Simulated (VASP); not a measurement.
# A VASP study of CdGeAs2 (PBEsol): structure first, properties next, part 2 of 2

How well does PBEsol reproduce what experiment finds for CdGeAs2? The cell is relaxed first, and properties follow on it. The start is a computed cell from the Materials Project.

VASP 6.6.1; PBEsol; plane waves and PAW (Cd, Ge_d, As).

So far, gap on the k-mesh (eV): step 2 (relaxing cell and atoms (PBEsol)) 0.222; step 3 (second relaxation) 0.222; step 6 (total and projected DOS (PBEsol)) 0.136. The relaxed cell has a = 5.949, c = 11.290 Å (conventional setting).

### 7. Zone-centre phonons (PBEsol)

Zone-centre modes test whether the atoms sit at a minimum within this cell. IBRION = 8 takes the force constants from linear response, which needs tightly converged orbitals.

Input file INCAR:

```
SYSTEM = CdGeAs2
PREC = Accurate
ENCUT = 410
EDIFF = 1E-08
NELM = 100
ISMEAR = 1
SIGMA = 0.2
LREAL = .FALSE.
ALGO = Normal
GGA = PS
NBANDS = 44
LORBIT = 11
LWAVE = .FALSE.
LCHARG = .FALSE.
KPAR = 4
IBRION = 8
ISIF = 2
```

Input file POSCAR:

```
CdGeAs2
1.0
   -2.9742578741      2.9742578741      5.6449575746
    2.9742578741     -2.9742578741      5.6449575746
    2.9742578741      2.9742578741     -5.6449575746
Cd Ge As
2 2 4
Direct
    0.2500000000      0.7500000000      0.5000000000
    0.5000000000      0.5000000000      0.0000000000
    0.0000000000      0.0000000000      0.0000000000
    0.7500000000      0.2500000000      0.5000000000
    0.8750000000      0.3494556532      0.9744556532
    0.6505443468      0.6250000000      0.5255443468
    0.3750000000      0.9005443468      0.0255443468
    0.0994556532      0.1250000000      0.4744556532
```

Input file KPOINTS:

```
Automatic mesh
0
Gamma
7 7 7
0 0 0
```

Potentials, in the order of the species: Cd, Ge_d and As (PBE family, release 64).

Started as:

```console
mpirun -np 4 vasp_std
```

Elapsed: 37 min, on 4 MPI ranks of AMD EPYC 9R45, shared host; peak memory 8.2 GiB.

Energies printed during the response cycles are not total energies of the cell. The gap is under twice the smearing width, so the edge states are partly filled and the run can't tell a small gap from a semimetal. Methfessel-Paxton smearing is not meant for a cell with a gap.

This step gave:

- bands: 44
- irreducible k-points: 40
- pressure of the cell: -0.02969 GPa
- largest force of the cell: 0.001361 eV/Å
- Fermi energy: 2.949 eV
- valence top at k: 0.1429, 0, 0
- gap on the k-mesh: 0.1629 eV
- least direct gap on the k-mesh: 0.2220 eV

Transverse limit, no LO-TO splitting. Modes at Γ, with each element's share of the kinetic energy:

| mode | frequency (cm⁻¹) | symmetry | Cd % | Ge % | As % |
| --- | --- | --- | --- | --- | --- |
| 1 | -0.9 | acoustic | 33 | 22 | 45 |
| 2 | -0.1 | acoustic | 34 | 22 | 45 |
| 3 | -0.1 | acoustic | 34 | 22 | 45 |
| 4 | 41.0 | E | 60 | 6 | 34 |
| 5 | 41.0 | E | 60 | 6 | 34 |
| 6 | 66.6 | B | 42 | 30 | 27 |
| 7 | 70.0 | B | 70 | 11 | 20 |
| 8 | 87.0 | E | 20 | 38 | 41 |
| 9 | 87.0 | E | 20 | 38 | 41 |
| 10 | 154.6 | E | 51 | 29 | 19 |
| 11 | 154.6 | E | 51 | 29 | 19 |
| 12 | 182.1 | A2 | 0 | 0 | 100 |
| 13 | 186.3 | B | 29 | 38 | 33 |
| 14 | 186.9 | A1 | 0 | 0 | 100 |
| 15 | 197.6 | E | 33 | 0 | 67 |
| 16 | 197.6 | E | 33 | 0 | 67 |
| 17 | 200.1 | A2 | 0 | 0 | 100 |
| 18 | 200.3 | B | 25 | 3 | 72 |
| 19 | 247.2 | B | 1 | 51 | 48 |
| 20 | 247.9 | E | 2 | 51 | 47 |
| 21 | 247.9 | E | 2 | 51 | 47 |
| 22 | 258.6 | B | 0 | 44 | 56 |
| 23 | 259.3 | E | 0 | 53 | 47 |
| 24 | 259.3 | E | 0 | 53 | 47 |

Displacements in mode 4 (41.0 cm⁻¹), the largest set to 1:
```
Cd1  1.00  0.13  0.00
Cd2 -0.98  0.25  0.00
Ge3 -0.36 -0.19  0.00
Ge4  0.33 -0.23  0.00
As5 -0.04  0.52  0.47
As6  0.03 -0.60 -0.03
As7 -0.04  0.52 -0.47
As8  0.03 -0.60  0.03
```

Displacements in mode 6 (66.6 cm⁻¹), the largest set to 1:
```
Cd1  0.00  0.00  0.95
Cd2  0.00  0.00  0.95
Ge3  0.00  0.00 -1.00
Ge4  0.00  0.00 -1.00
As5  0.00  0.63 -0.20
As6 -0.63  0.00 -0.20
As7  0.00 -0.63 -0.20
As8  0.63  0.00 -0.20
```

The three acoustic modes lie within 0.9 cm⁻¹ of zero, and all others are real. By the characters of their eigenvectors the optical modes sort into (cm⁻¹) Raman active: E 41, B 67, B 70, E 87, E 155, B 186, A1 187, E 198, B 200, B 247 and more; infrared active: E 41, B 67, E 87, E 155, E 198, B 200, E 248, B 259, E 259; silent: A2 182, A2 200. In this point group the infrared-active B modes are B2 and the others B1.

### 8. Electric field gradients (PBEsol)

Field gradients probe how far the charge around each nucleus departs from cubic symmetry; LASPH keeps the non-spherical terms inside the spheres.

Input file INCAR:

```
SYSTEM = CdGeAs2
PREC = Accurate
ENCUT = 410
EDIFF = 1E-07
NELM = 100
ISMEAR = 0
SIGMA = 0.05
LREAL = .FALSE.
ALGO = Normal
GGA = PS
NBANDS = 44
LORBIT = 11
LWAVE = .FALSE.
LCHARG = .FALSE.
KPAR = 4
LEFG = .TRUE.
LASPH = .TRUE.
```

POSCAR is that of step 7.

Input file KPOINTS:

```
Automatic mesh
0
Gamma
5 5 5
0 0 0
```

Started as:

```console
mpirun -np 4 vasp_std
```

The job ended after 39 s (4 MPI ranks; peak memory 1.5 GiB).

This step gave:

```yaml
scf_cycles: 16
irreducible_k_points: 18
free_energy_toten: -33.12 eV
fermi_energy: 2.931 eV
pressure: -0.001170 GPa
valence_top_at_k: 0, 0, 0
gap_on_the_k_mesh: 0.2219 eV
least_direct_gap_on_the_k_mesh: 0.2219 eV
```

Electric field gradients, by row:

| atom | Vxx (V/Å²) | Vyy (V/Å²) | Vzz (V/Å²) | asymmetry |
| --- | --- | --- | --- | --- |
| Cd1 | -18.68 | -18.67 | 37.35 | 0 |
| Cd2 | -18.68 | -18.67 | 37.35 | 0 |
| Ge3 | -1.897 | -1.879 | 3.776 | 0.005 |
| Ge4 | -1.897 | -1.879 | 3.776 | 0.005 |
| As5 | 127.4 | 18.33 | -145.8 | 0.749 |
| As6 | 127.4 | 18.33 | -145.8 | 0.749 |
| As7 | 127.4 | 18.33 | -145.8 | 0.749 |
| As8 | 127.4 | 18.33 | -145.8 | 0.749 |

The largest gradient, -145.78 V/Å², sits on As5 and like sites; times the quadrupole moment of a nucleus that has one, it gives the coupling that NMR and NQR see.

### 9. Summary of results

* relaxed volume: 24.97 Å³/atom
* relaxed conventional cell a, b, c: 5.949, 5.949, 11.290 Å
* space group after relaxing, within 0.02 Å: I-42d (No. 122)
* band gap: 0.0406 eV, indirect (least direct gap of that run 0.216 eV)
* gap among the points of the DOS mesh alone, an upper bound: 0.136 eV
* highest zone-centre mode: 259 cm⁻¹
* largest field gradient Vzz: -145.78 V/Å² on As5

What this shows: With PBEsol, CdGeAs2 relaxes to 24.97 Å³/atom in space group I-42d (held by the symmetry of the run) and has an indirect gap of 0.0406 eV. Band structure (PBEsol): The path shows an indirect gap of 0.04 eV (valence top between S and Γ, conduction bottom at Γ). The least direct gap is 0.22 eV. Zone-centre phonons (PBEsol): The highest mode in this list at Γ, 259.3 cm⁻¹, has its largest share on Ge (53 % of the kinetic energy). Semilocal functionals usually underestimate gaps. Spin-orbit coupling is left out; it would split some degenerate bands. Modes at Γ alone can't show that the crystal is stable at other wave vectors, and the LO-TO splitting is not included. No search among competing phases was made, and a listed structure need not be the one stable at ambient conditions. All values are for a static lattice at zero temperature.

Comparison with the measured values:

| quantity | measured | PBEsol |
| --- | --- | --- |
| lattice constant a (Å) | 5.9452 | 5.949 (+0.1 %) |
| lattice constant c (Å) | 11.2153 | 11.290 (+0.7 %) |

Measured values from arxiv:1401.4037 (2014).

How well it matches: The lattice constant a is off by +0.1 %: good agreement. The lattice constant c is off by +0.7 %: good agreement. The grades are ours: good and fair within 0.7 and 1.5 % for the lattice constant a and 0.8 and 2 % for the lattice constant c. Zero-point motion and thermal expansion are not in the computed lattice constants.

### A fault in the set-up: a gap that belongs to the k points

The run discussed here is from an earlier part, so its input isn't shown above.

The gap of the band run of CdGeAs2 at PBEsol is read on a 5×5×5 mesh and some extra points. That only samples the bands. Where the band edges lie between the points the gap comes out too wide, and bands that touch or cross can seem to have a gap. VASP doesn't warn of that.

Below, "first run" is the band run of CdGeAs2 at PBEsol. The reruns are single points on the cell at which that run ended, with a narrow smearing, on meshes that are multiples of six and so hold the zone's halves and thirds. KPOINTS_OPT then adds 5×5×5 grids round the band edges found so far. The grids follow the edges, and get three times finer whenever they enclose them. Changes from the first run's INCAR to the rerun's:

```diff
-SIGMA = 0.05
+SIGMA = 0.01
-KPAR = 4
```

The rerun's KPOINTS:

```
Automatic mesh
0
Gamma
12 12 12
0 0 0
```

KPAR sets how the ranks divide the work, and VASP may round the number of bands up to suit it. The runs side by side ("none" means an overlap, or a gap under 0.02 eV):

| run | k mesh | extra k points | gap (eV) | wall time |
| --- | --- | --- | --- | --- |
| first run | 5×5×5 | 132 | 0.041 | 3.1 min on 4 ranks |
| the same again | 5×5×5 | 132 | 0.041 | 4.6 min on 4 ranks |
| test | 12×12×12 | 0 | 0.087 | 5.9 min on 4 ranks |
| rerun | 12×12×12 | 250 | none | 18 min on 4 ranks |

The first run was on 4 MPI ranks of AMD EPYC 9R45 (Zen 5), shared host. The later ones used another build of VASP 6.6.1, on AMD EPYC (Zen 3 and Zen 4) in virtual machines on shared hosts, so their times compare only roughly.

The gap of 0.041 eV came from the sampling. With PBEsol, this cell of CdGeAs2 has none above 0.02 eV: its bands overlap, touch or nearly touch, so at this level it is a metal or semimetal for practical purposes. Whether the real material has a gap is another question, since such functionals tend to underestimate gaps. Where the text above gives it a gap or calls it not metallic, that holds for the sampled points alone. Any other gap in this study is an upper bound in the same way, and wasn't redone in this section.

[Lines on the potential files, build, host, timing and source positions are cut from VASP's logs without a mark.]

[Logs are printed without paths, hosts, clocks, repeated set-up lines and the standing remarks that a program may print on its own settings, such as how far it seeks lower states.]

[Hosts, paths, dates, database ids (printed as entryN), source tags and the programs' standing remarks are cut or masked in the printed files.]

[A measured line is paired with the nearest computed mode of its activity, which favours agreement.]

[In band tables of VASP the shares of atoms and orbitals are scaled to a sum of 1 inside the atoms' spheres.]
